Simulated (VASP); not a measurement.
Write the native input for VASP 6.6.1 that does the following.

```yaml
Task: relaxation of cell and atoms
Functional: PBE
Potentials_or_basis: VASP PAW PBE potentials, release 64 (Re, Te, Os)
Cutoff: 600 eV
k_mesh: 4 × 4 × 4
Occupations: gaussian, width 0.1 eV
Spin: no spin polarisation
Dipole_correction: no
Further_INCAR_settings: ALGO = Normal; EDIFF = 1e-07; IBRION = 2; EDIFFG = -0.04; NSW = 90; ISIF = 3
```

The structure of ReTeOs3 lies in POSCAR:

```
ReTeOs3
1.0
    4.3062548900      0.0000000000      0.0000000000
    0.0000000000      4.3062548900      0.0000000000
    0.0000000000      0.0000000000      4.3062548900
Re Te Os
1 1 3
Direct
    0.5000000000      0.5000000000      0.5000000000
    0.0000000000      0.0000000000      0.0000000000
    0.5000000000      0.5000000000      0.0000000000
    0.0000000000      0.5000000000      0.5000000000
    0.5000000000      0.0000000000      0.5000000000
```

These files were run (other wordings do the same):

INCAR

```
SYSTEM = ReTeOs3
PREC = Accurate
ENCUT = 600
EDIFF = 1E-7
ISMEAR = 0
SIGMA = 0.1
LREAL = .False.
LASPH = .True.
NELM = 100
ALGO = Normal
ISIF = 3
LWAVE = .False.
LCHARG = .False.
GGA = PE
IBRION = 2
NSW = 90
EDIFFG = -0.04
```

KPOINTS

```
Automatic mesh
0
Gamma
  4 4 4
  0 0 0
```

Potentials or basis: VASP PAW PBE potentials, release 64 (Re, Te, Os).

Launch:

```bash
$ cat potpaw_PBE.64/Re/POTCAR potpaw_PBE.64/Te/POTCAR potpaw_PBE.64/Os/POTCAR > POTCAR
$ mpirun -np 1 vasp_std > vasp.out
```

Results of the run:

- Relaxed volume: 21.23 Å³/atom
- Relaxed cell: a = 4.735 Å, b = 4.735 Å, c = 4.735 Å, α = 90.00°, β = 90.00°, γ = 90.00°
- Space group after relaxing (to 0.05 Å): Pm-3m (No. 221)
- Energy gained by relaxing: 1103.4 meV/atom
- Ionic steps: 5
- Pressure after relaxing: 0.3 GPa

Caveat: the k points lie up to 0.33 Å⁻¹ apart in the final cell; the volume moved by over 15 % at a fixed basis, so the end points are rough.

It took 5.1 min on 1 thread of Intel(R) Xeon(R) Platinum 8259CL CPU @ 2.50GHz (Skylake/Cascade Lake), on a shared host, peak memory 0.23 GiB.

A closer look at the VASP input:

The output of the VASP run above holds a warning:

```
Your highest band is occupied at some k-points! Unless you are
performing a calculation for an insulator or semiconductor, without
unoccupied bands, you have included TOO FEW BANDS!! Please increase
the parameter NBANDS in file INCAR to ensure that the highest band
is unoccupied at all k-points. It is always recommended to include
a few unoccupied bands to accelerate the convergence of
molecular-dynamics runs (even for insulators or semiconductors),
since the presence of unoccupied bands improves wavefunction
prediction and helps to suppress 'band-crossings'.
```

With 22 bands the highest one wasn't always empty. A run without an empty band can't tell whether further states should be occupied, and if they should, its results are off.

The run was repeated with this line in the INCAR, all else as before:

```
NBANDS = 31
```

The warning no longer appears.

|  | first run | second run |
| --- | --- | --- |
| relaxed volume per atom (Å³) | 21.23 | 21.23 |
| relaxed length of the first cell vector (Å) | 4.735 | 4.735 |

Here the values hardly move, which could only be known by checking.

Both runs used VASP 6.6.1, the later one in a build with local bug fixes. The second took 123 s on one core of an Intel Xeon 6975P-C, on a shared host.
